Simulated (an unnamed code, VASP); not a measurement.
# TiO2: VASP beside the unnamed code, part 3 of 3

One calculation is typed for both programs; each brings its own data sets. How far apart do they land? The cell is taken from a series of runs on this material, whose earlier steps may have relaxed, scaled, displaced or heated it; both programs get it as it stands.

VASP 6.6.1 and the unnamed code.

So far: The starting structure; the unnamed code: zone-centre phonons, PBE, pair 1; VASP: zone-centre phonons, PBE, pair 1; Comparison.

## (5) VASP: zone-centre phonons, PBE, pair 2

Level of this step: PBE, no spin polarisation; plane waves and PAW (Ti_sv, O) (VASP).

Second derivatives magnify differences that forces hide, and they need a tight electronic threshold.

File INCAR:

```
SYSTEM = TiO2
PREC = Accurate
ENCUT = 600
EDIFF = 1E-08
NELM = 120
ISMEAR = 0
SIGMA = 0.01
LREAL = .FALSE.
ALGO = Normal
GGA = PE
NBANDS = 18
LASPH = .TRUE.
LORBIT = 11
LWAVE = .FALSE.
LCHARG = .FALSE.
ISIF = 2
LDIPOL = .TRUE.
IDIPOL = 3
DIPOL = 0.5 0.5 0.353
LVHAR = .TRUE.
IBRION = 8
GGA_COMPAT = .FALSE.
EFERMI = MIDGAP
NELMDL = -8
KPAR = 2
```

File POSCAR:

```
TiO2
1.0
    2.9294873022      0.0000000000      0.0000000000
   -1.4647436511      2.5370104238      0.0000000000
    0.0000000000      0.0000000000     28.3080000000
Ti O
1 2
Direct
    0.0000000000      0.0000000000      0.3532570298
    0.3333333333      0.6666666667      0.3882265024
    0.6666666667      0.3333333333      0.3182875572
```

File KPOINTS:

```
Automatic mesh
0
Gamma
9 9 1
0 0 0
```

The projector-augmented-wave data sets are Ti_sv and O (PBE family, release 64).

The run is started by

```
mpirun -np 2 vasp_std
```

Numbers of over 12 decimals in the logs are rounded to 6 here.

Log:

```text
[... set-up lines as in an earlier step ...]
 entering main loop
       N       E                     dE             d eps       ncg     rms          rms(c)
DAV:   1     0.243929418422E+03    0.24393E+03   -0.12620E+04   528   0.120E+03
DAV:   2     0.370150846926E+01   -0.24023E+03   -0.23093E+03   608   0.300E+02
DAV:   3    -0.330588749920E+02   -0.36760E+02   -0.36622E+02   646   0.125E+02
DAV:   4    -0.344470256514E+02   -0.13882E+01   -0.13861E+01   628   0.236E+01
[...]
DAV:  30    -0.264539762219E+02   -0.27781E-07   -0.26452E-10   350   0.194E-04    0.111E-04
DAV:  31    -0.264539762326E+02   -0.10714E-07    0.66357E-12   328   0.176E-04    0.740E-05
DAV:  32    -0.264539762397E+02   -0.71018E-08   -0.14737E-13   316   0.130E-04
   1 F= -.26453976E+02 E0= -.26453976E+02  d E =0.000000E+00
 Linear response reoptimize wavefunctions to high precision
DAV:   1    -0.264539762425E+02   -0.28267E-08    0.21902E-10   322   0.351E-05
DAV:   2    -0.264539762425E+02    0.58208E-10    0.22469E-10   282   0.145E-05
 Linear response DOF=           4
 Linear response progress:
[...]
RMM:  15    -0.360287433785E+00    0.68351E-07    0.42117E-08  3764   0.262E-04    0.181E-05
RMM:  16    -0.360287344854E+00    0.88931E-07    0.78874E-08  3599   0.165E-04    0.172E-05
RMM:  17    -0.360287342590E+00    0.22636E-08   -0.38475E-08  3621   0.101E-04    0.923E-06
 first order change of Fermi-energy  -0.38194E+00
 force on displaced ion       2 direction 1 :  -7.913   0.005   0.001
 Linear response progress:
  Degree of freedom:   4/  4
       N       E                     dE             d eps       ncg     rms          rms(c)
RMM:   1    -0.429339797688E+00   -0.42934E+00    0.78723E-02   918   0.499E+00
RMM:   2    -0.392408536157E+00    0.36931E-01   -0.20258E-02   843   0.109E+00    0.367E-01
RMM:   3    -0.393132565074E+00   -0.72403E-03   -0.96898E-03   853   0.592E-01    0.252E-01
RMM:   4    -0.392799060533E+00    0.33350E-03   -0.24171E-03   848   0.331E-01    0.117E-01
[...]
RMM:  25    -0.393801223380E+00   -0.32671E-07   -0.24953E-08  1004   0.176E-05    0.102E-06
RMM:  26    -0.393801243449E+00   -0.20068E-07   -0.31890E-08   982   0.121E-05    0.712E-07
RMM:  27    -0.393801249182E+00   -0.57330E-08   -0.68001E-08   993   0.897E-06    0.205E-07
 first order change of Fermi-energy  -0.15981E+01
 force on displaced ion       2 direction 3 :   0.000   0.000  -8.653
 Linear response finished
```

From OUTCAR (step 5):

```text
  Total        2.1749523      2.1749523      0.0294991     -0.0000000      0.0000000     -0.0000000
  in kB       16.5629336     16.5629336      0.2246445     -0.0000000      0.0000000     -0.0000000
  external PRESSURE =      11.1168372 kB  Pullay stress =       0.0000000 kB

 POSITION                                       TOTAL-FORCE (eV/Angst)
 -----------------------------------------------------------------------------------
      0.00000      0.00000     10.00000        -0.000000     -0.000000     -0.000000
     -0.00000      1.69134     10.98992        -0.000000      0.000000      0.057707
      1.46474      0.84567      9.01008         0.000000     -0.000000     -0.057707
 -----------------------------------------------------------------------------------
    total drift:                               -0.000000     -0.000000     -0.000022

[... 1 part as in an earlier step ...]

[... 1 further part left out ...]
```

## (6) the unnamed code: zone-centre phonons, PBE, pair 2

The same cell, functional and mesh now go to the unnamed code, which takes its cutoff from its data sets.

The cell is taken from a series of runs on this material, whose earlier steps may have relaxed, scaled, displaced or heated it; both programs get it as it stands.

File input.yaml:

```yaml
crystal:
  lattice:
    - [2.9294873022, 0.0, 0.0]
    - [-1.4647436511, 2.5370104238, 0.0]
    - [0.0, 0.0, 28.308]
  atoms:
    - { symbol: Ti, position: [0.0, 0.0, 0.3532570298] }
    - { symbol: O, position: [0.3333333333, 0.6666666667, 0.3882265024] }
    - { symbol: O, position: [0.6666666667, 0.3333333333, 0.3182875572] }
  periodic: [true, true, false]
kpoints:
  mp_grid: { grid: [9, 9, 1] }
hamiltonian:
  xc: pbe
  pseudopotentials: { kind: paw, paw: { folder: soft_1 } }
scf:
  occupations: { method: fixed }
output:
  eigenvalues: true
phonons:
  method: dfpt
```

The run is started by

```
dft run input.yaml --threads 4 --pin off --max-ram 16384MiB --backend cpu --events-out ev --progress --plain --runs-dir out
```

Log:

```text
[...]
Crystal: 3 atoms, lattice volume = 210.389 Å³
Basis set: ecut = 420 eV, 4043 PW (Γ), exchange–correlation on 40×40×384 points (8 copies of the dense FFT grid, shifted against one another)
Bands: 16, of which v1, the nominal top of the filled ones, is band 12 counted from 1 (11 counted from 0)
Symmetry: 12 space group operations
[...]
k-point 2: bands = [... 8 lower, -11.5503, -10.3428, -9.2759, -8.4907, -5.2752, -4.7648, -4.0319, -2.2182]
  k-point 24: bands = [... 8 lower, -10.9177, -10.2709, -10.2417, -8.7895, -4.9291, -4.4903, -4.3167, -1.9184]
[...]
ASR residual: 4.013e-5 → 0.000e0 eV/Å²; symmetrization residual: 7.843e-6 eV/Å²
[...]
ASR residual per site (eV/Å²): 4.01e-5 2.84e-5 2.80e-5
  Γ frequencies (cm⁻¹): 0.00 0.00 0.00 188.15 188.15 491.95 491.95 595.81 645.56
[...]
[key lines of the parts left out:]
SCF converged after 16 iterations
Free energy (F): -3638.285132 eV
Fermi energy:    -8.490670 eV
```

Elapsed: 17 s, on 4 threads of Arm Neoverse V1, shared host; peak memory 0.7 GiB.

## (7) Side by side

Both answers:

```tsv
quantity	unnamed code	VASP	difference
frequency 1 of the sorted lists (cm⁻¹)	0.0	-379.7	+379.7
```

That frequency is where the two lists differ most. Here are all the zone-centre modes by rising frequency (cm⁻¹; imaginary ones negative). Three are rigid translations and should lie at zero:

```tsv
program	modes
unnamed code	0.0, 0.0, 0.0, 188.2, 188.2, 491.9, 491.9, 595.8, 645.6
VASP	-379.7, -0.1, -0.1, 200.7, 200.7, 494.8, 494.8, 597.0, 679.9
```

Not compared: the zone-centre modes one by one (VASP has an acoustic mode far from zero). Where the cell holds vacuum, a pressure given here is an average over it and none of the material.

## (8) Outcome

```yaml
difference_in_frequency_1_of_the_sorted_lists_zone_centre_phonons_pbe_pair_1: 381 cm⁻¹
difference_in_frequency_1_of_the_sorted_lists_zone_centre_phonons_pbe_pair_2: 380 cm⁻¹
```

The difference in frequency 1 of the sorted lists is 381 cm⁻¹ (zone-centre phonons, PBE, pair 1). What causes the difference of the zone-centre phonons, PBE, pair 1 pair stays open here. What causes the difference of the zone-centre phonons, PBE, pair 2 pair stays open here. How closely two codes agree says nothing of how well the functional describes the real material.

## Going back: the dipole correction in a response run

Step 3, named below, is in an earlier part.

The input of VASP's phonon run in step 5 combines linear response (IBRION = 8) with the dipole correction (LDIPOL). VASP doesn't warn of that, but in this version the combination can spoil the modes that move atoms along the normal. The modes show it: a free slab can be moved in any direction at no cost, so three of them must be zero, yet only two lie within 10 cm⁻¹ of zero.

The rerun leaves the dipole correction out. Changes to INCAR:

```diff
-LDIPOL = .TRUE.
-IDIPOL = 3
-DIPOL = 0.5 0.5 0.353
-LVHAR = .TRUE.
-KPAR = 2
+KPAR = 4
```

KPAR shares the k points among the ranks. The runs side by side:

| run | LDIPOL |
| --- | --- |
| first run | on |
| rerun | off |
| finite displacements | on |

The modes in cm⁻¹, with imaginary ones negative and each column sorted, so that a row need not be the same vibration throughout:

| no. | first run | rerun | finite displacements | unnamed code, unchanged |
| --- | --- | --- | --- | --- |
| 1 | -379.7 | -0.2 | -0.2 | 0.0 |
| 2 | -0.1 | -0.2 | -0.2 | 0.0 |
| 3 | -0.1 | -0.1 | -0.1 | 0.0 |
| 4 | 200.7 | 200.5 | 201.7 | 188.2 |
| 5 | 200.7 | 200.5 | 201.7 | 188.2 |
| 6 | 494.8 | 494.8 | 494.8 | 491.9 |
| 7 | 494.8 | 494.8 | 494.8 | 491.9 |
| 8 | 597.0 | 595.3 | 595.5 | 595.8 |
| 9 | 679.9 | 645.3 | 646.6 | 645.6 |

Finite displacements (IBRION = 6) are an independent check, and do work with the dipole correction. Row by row, the rerun and that check differ by at most 1.3 cm⁻¹. The first run was on 2 MPI ranks of AMD EPYC 7B13 (Zen 3), shared host. The new runs used another build of VASP 6.6.1, on 4 MPI ranks of AMD EPYC (Zen 4) in a virtual machine, shared host.

Other runs of this study shared this setting, and were rerun too (modes are numbered from the lowest):

| run | quantity | first | rerun |
| --- | --- | --- | --- |
| PBE phonon run, first cell vector 2.900 Å (step 3) | mode 1 (cm⁻¹) | -381.1 | -0.7 |
|  | mode 9 (cm⁻¹) | 691.2 | 658.0 |

Row by row, the first run and the rerun differ most at no. 1 (-379.7 against -0.2 cm⁻¹) and no. 9 (679.9 against 645.3 cm⁻¹). Row by row, the rerun and the unnamed code differ most at no. 4 (200.5 against 188.2 cm⁻¹) and no. 5 (200.5 against 188.2 cm⁻¹). These values supersede the first ones. Other numbers and conclusions above still rest on the first settings, and may be off too.

[Lines on the potential files, build, host, timing and source positions are cut from VASP's logs without a mark.]

[Logs are printed without paths, hosts, clocks, repeated set-up lines and the standing remarks that a program may print on its own settings, such as how far it seeks lower states.]

[Hosts, paths, dates, database ids (printed as entryN), source tags and the programs' standing remarks are cut or masked in the printed files.]

[VASP runs that did not converge can be left out without a line of their own.]
